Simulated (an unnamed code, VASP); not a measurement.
# SiTe2 in two plane-wave programs

One calculation is typed for both programs; each brings its own data sets. How far apart do they land? The cell is taken from a series of runs on this material, whose earlier steps may have relaxed, scaled, displaced or heated it; both programs get it as it stands.

Calculated with the unnamed code; plane waves, with VASP 6.6.1 beside it; PBEsol.

### 1. The starting structure

The cell holds 3 atoms: 1 Si and 2 Te. Cell: a = 3.740 Å, b = 3.768 Å, c = 30.424 Å, α = 90.0°, β = 90.0°, γ = 119.8°. Vacuum lies along c.

### 2. The unnamed code: zone-centre phonons, PBEsol

The unnamed code runs on its PAW soft_1 files.

Second derivatives magnify differences that forces hide, and they need a tight electronic threshold.

input.yaml

```yaml
crystal:
  lattice:
    - [3.7396058904, 0.0, 0.0]
    - [-1.8698029452, 3.2709796383, 0.0]
    - [0.0, 0.0, 30.424]
  atoms:
    - { symbol: Si, position: [0.0, 0.0, 0.328687878] }
    - { symbol: Te, position: [0.3326776344, 0.6653552688, 0.3816616509] }
    - { symbol: Te, position: [0.6673223656, 0.3346447312, 0.2757141051] }
  periodic: [true, true, false]
kpoints:
  mp_grid: { grid: [15, 15, 1] }
hamiltonian:
  xc: pbesol
  pseudopotentials: { kind: paw, paw: { folder: soft_1 }, xc_functional: pbe }
scf:
  occupations: { method: methfessel_paxton, width: 0.2 }
output:
  eigenvalues: true
phonons:
  method: dfpt
```

Command:

```console
dft run input.yaml --threads 8 --pin off --max-ram 16384MiB --backend cpu --events-out ev --progress --plain --runs-dir out
```

Numbers of over 12 decimals in the logs are rounded to 6 here.

The program printed:

```text
Warning: crystal.symmetry: narrowed to the stabiliser of the run's FFT grids — unitary ops 4 → 2. A phonons.method: dfpt run fills in the rows of the dynamical matrix that it does not solve by its symmetry operations, which is exact only for operations that map its FFT grids onto themselves: filled in by any other, the frequencies could depend on the order in which like atoms are typed, or, by more than the grids' own error, on where the crystal sits among the grids' points. Excluded: 2 operations. The run can therefore solve more perturbations, solve them on more k-points, or both, and cost more. [rest of the remark cut]
Engine: dft, aarch64-unknown-linux-gnu
Pseudopotentials: kind: paw
Pseudopotential: Si, paw, valence charge 4, recommended cutoff 420 eV (normal), soft_1/Si.paw
Pseudopotential: Te, paw, valence charge 16, recommended cutoff 420 eV (normal), soft_1/Te.paw
Functional definition: PBEsol
  exchange = pbesol_x
  correlation = pbesol_c
Crystal: 3 atoms, lattice volume = 372.152 Å³
Basis set: ecut = 420 eV, 7317 PW (Γ), exchange–correlation on 54×54×432 points (8 copies of the dense FFT grid, shifted against one another)
Bands: 22, of which v1, the nominal top of the filled ones, is band 18 counted from 1 (17 counted from 0)
Symmetry: 4 space group operations
k-points: 64 of 225 (irreducible under 2 space group operations, time reversal used)
Non-local potential: Si, projectors of the file, l = 0: 2, l = 1: 2, l = 2: 1
Non-local potential: Te, projectors of the file, l = 0: 2, l = 1: 2, l = 2: 2, l = 3: 1
PAW form: soft (Blöchl's): semilocal exchange-correlation on the pseudo side does not see the compensation charge
PAW frozen core: Si, regenerated for the run's functional, and the local potential with it (the file was generated under x = pbe(κ = 0.804, μ = 0.219515), c = pbe(β = 0.066725))
PAW frozen core: Te, regenerated for the run's functional, and the local potential with it (the file was generated under x = pbe(κ = 0.804, μ = 0.219515), c = pbe(β = 0.066725))
PAW one-centre angular grid: Si, 110 points (default); XC on 64 Gauss nodes
PAW one-centre angular grid: Te, 590 points (default); XC on 64 Gauss nodes
Initial density: superposition of atomic densities (neutral atoms: chi_scale 0, normalization atom)
Initial wavefunctions: pseudopotential atomic-orbital guess
Functional: x = pbesol(κ = 0.804, μ = 0.123457), c = pbesol(β = 0.046)
iter 1 solved again at ethr=1.53e-3 eV; its pass at ethr=3.10e-3 eV (dr2=5.51e-1 eV) is discarded
SCF iter   1: F=—  HF=-14424.680241 eV  |F-HF|=—  |Δ(HF+E_count)|=         —  Δρ=9.74e-3  dr2=5.64e-1  ethr=1.53e-3  ⟨swp⟩=1.6  Hψ=14112  notcnv=0
preconditioner: auto → LDOS  [metal: Δε(μ)=0.041 eV  Ē_g=8.559 eV  σ=0.200 eV  W_gap=0.17  n_scr=16 (ndim 8)  ℏωp=7.7 eV  f_vac=0.747  D(μ)=1.46/eV (n_scr^D=8)  β→1.0]
SCF iter   2: F=—  HF=-14424.599222 eV  |F-HF|=—  |Δ(HF+E_count)|=   8.10e-2  S|Δr|=    0.00e0  Δρ=3.68e-3  dr2=1.78e-1  ethr=1.53e-3  ⟨swp⟩=5.0  Hψ=3801  notcnv=0
SCF iter   3: F=—  HF=-14424.570057 eV  |F-HF|=—  |Δ(HF+E_count)|=   2.92e-2  S|Δr|=    0.00e0  Δρ=1.67e-3  dr2=2.32e-2  ethr=4.95e-4  ⟨swp⟩=3.7  Hψ=3954  notcnv=0
SCF iter   4: F=—  HF=-14424.564862 eV  |F-HF|=—  |Δ(HF+E_count)|=   5.19e-3  S|Δr|=    0.00e0  Δρ=2.73e-4  dr2=7.42e-4  ethr=6.45e-5  ⟨swp⟩=3.7  Hψ=3111  notcnv=0
SCF iter   5: F=—  HF=-14424.564749 eV  |F-HF|=—  |Δ(HF+E_count)|=   1.14e-4  S|Δr|=    0.00e0  Δρ=7.03e-5  dr2=3.26e-5  ethr=2.06e-6  ⟨swp⟩=3.8  Hψ=3210  notcnv=0
SCF iter   6: F=—  HF=-14424.564744 eV  |F-HF|=—  |Δ(HF+E_count)|=   5.11e-6  S|Δr|=    0.00e0  Δρ=1.26e-5  dr2=5.03e-7  ethr=9.06e-8  ⟨swp⟩=3.5  Hψ=3362  notcnv=0
SCF iter   7: F=—  HF=-14424.564785 eV  |F-HF|=—  |Δ(HF+E_count)|=   4.16e-5  S|Δr|=    0.00e0  Δρ=2.78e-6  dr2=2.77e-8  ethr=1.40e-9  ⟨swp⟩=3.7  Hψ=3418  notcnv=0
SCF iter   8: F=—  HF=-14424.564785 eV  |F-HF|=—  |Δ(HF+E_count)|=   5.62e-8  S|Δr|=    0.00e0  Δρ=6.01e-7  dr2=1.42e-9  ethr=7.70e-11  ⟨swp⟩=2.9  Hψ=3018  notcnv=0
SCF iter   9: F=—  HF=-14424.564785 eV  |F-HF|=—  |Δ(HF+E_count)|=   1.17e-8  S|Δr|=    0.00e0  Δρ=2.32e-7  dr2=2.14e-10  ethr=3.94e-12  ⟨swp⟩=3.5  Hψ=3431  notcnv=0
SCF iter  10: F=-14424.564785 eV  HF=-14424.564785 eV  |F-HF|=4.17e-10  |Δ(HF+E_count)|=   1.23e-9  S|Δr|=    0.00e0  Δρ=4.33e-8  dr2=7.67e-12  ethr=1.00e-12  ⟨swp⟩=14.0  Hψ=13046  notcnv=0
SCF 1 converged in 10 iterations: F = -14424.564785 eV  dr2 = 7.67e-12
  greatest PAW one-centre occupation: 0.998 electrons in one spin orbital (limit 2), on the Te atom at site 2 (counted from 0), in its partial waves of l = 2
DFPT response loops at Γ: preconditioner auto → none (partly filled bands, converged f_vac=0.751); β = 0.50; Broyden in place of MSR1
SCF converged after 10 iterations
Stability not checked: this state was not tested for a lower state beside it, because cold or Methfessel-Paxton smearing, or corrected tetrahedra, fill the levels in a way that the test cannot read (fill_not_monotonic; see scf.lower_state_search)
Free energy (F): -14424.564785 eV
Harris-Foulkes:  -14424.564785 eV  (|F-HF|=4.17e-10)
Internal energy: -14424.564688 eV  (E = F + TS)
E sigma→0 (E₀):  -14424.564761 eV
Entropy (-TS):   -0.000097 eV (-0.032 meV/atom)
Fermi energy:    -4.908614 eV
Step filling:    the computed levels leave a gap of 0.0260 eV = 0.1 smearing widths at the electron count; against every level under it full and every level over it empty, smearing changes F+E_penalty+E_count by -0.221 meV and its σ→0 estimate by -0.197 meV
--- Per-component energies (eV) ---
  E_band       = -991.651326
  E_kinetic    = 386.928438
  E_local      = -58479.879858  (includes V_loc(G=0)·N_el)
  E_nonlocal   = 158.005861
  E_hartree    = 28994.484160
  E_xc         = -299.276852
  E_vxc        = -252.007444  (∫ρ·V_xc dr)
  E_paw        = -9684.380291  (= ΣΔE_a)
  E_vpaw       = -793.666723  (= ΣTr[D̂ρ^β])
  E_aug_tail   = 0.000213  (compensation charges beyond the density's cutoff)
  E_ewald      = 24498.772459
  E_core_change = 0.781183  (= ΣΔE_core)
  E_smearing   = -0.000097  (= −TS)
  E_closure    = -0.000000  (closes the sum)
  Σ components = -14424.564785   (vs F -14424.564785, Δ=0.00e0)
--- Band table (eV; the first three rows and the last of 64) ---
  k-point 0: bands = [... 14 lower, -5.4775, -5.3904, -4.8847, -4.8113, -3.4503, -1.7918, -1.5687, -1.5279]
  k-point 1: bands = [... 14 lower, -6.1717, -5.6601, -5.1711, -4.6708, -3.0325, -1.7811 (-1.7811°), -1.4586, -1.3676]
  k-point 2: bands = [... 14 lower, -6.7197, -6.1192, -5.9271, -4.5900, -2.8772, -1.8020, -1.2300, -0.6734]
  k-point 63: bands = [... 14 lower, -8.8300, -7.9407, -6.9339, -5.7540, -3.7322, -1.8407, -0.4541, 0.1425]
  ° read free of the cell's end (the report's vacuum.weakly_bound_levels)
--- Phonons (Γ-DFPT): 9 representative perturbations + reference, on 64 of 225 k-points (Σ response iterations 33) ---
  ASR residual: 3.425e-5 → 0.000e0 eV/Å²; symmetrization residual: 1.073e-5 eV/Å²
  The last average, over the group as it would stand without the narrowing to the FFT grids, took up to 2.052e-6 eV/Å² of the zone centre's force constants
  ASR residual per site (eV/Å²): 3.23e-5 3.40e-5 3.43e-5
  Γ frequencies (cm⁻¹): 0.00 0.00 0.00 81.31 82.37 146.86 202.69 206.62 305.08
  non-analytic LO–TO correction: not included (Born effective charges unavailable; polar crystals: no LO–TO splitting at Γ)
```

Run time: 66 s. Hardware: 8 threads of Arm Neoverse V2, shared host; peak memory 2.1 GiB.

In the SCF lines HF is the Harris–Foulkes energy and dr2 the Hartree energy of the density residual, in eV; the loop may stop once dr2 is under the threshold and the program's other checks hold. Hψ counts applications of the Hamiltonian.

[end of part 1 of 2]

[Lines on the potential files, build, host, timing and source positions are cut from VASP's logs without a mark.]

[Logs are printed without paths, hosts, clocks, repeated set-up lines and the standing remarks that a program may print on its own settings, such as how far it seeks lower states.]

[Hosts, paths, dates, database ids (printed as entryN), source tags and the programs' standing remarks are cut or masked in the printed files.]

[VASP runs that did not converge can be left out without a line of their own.]
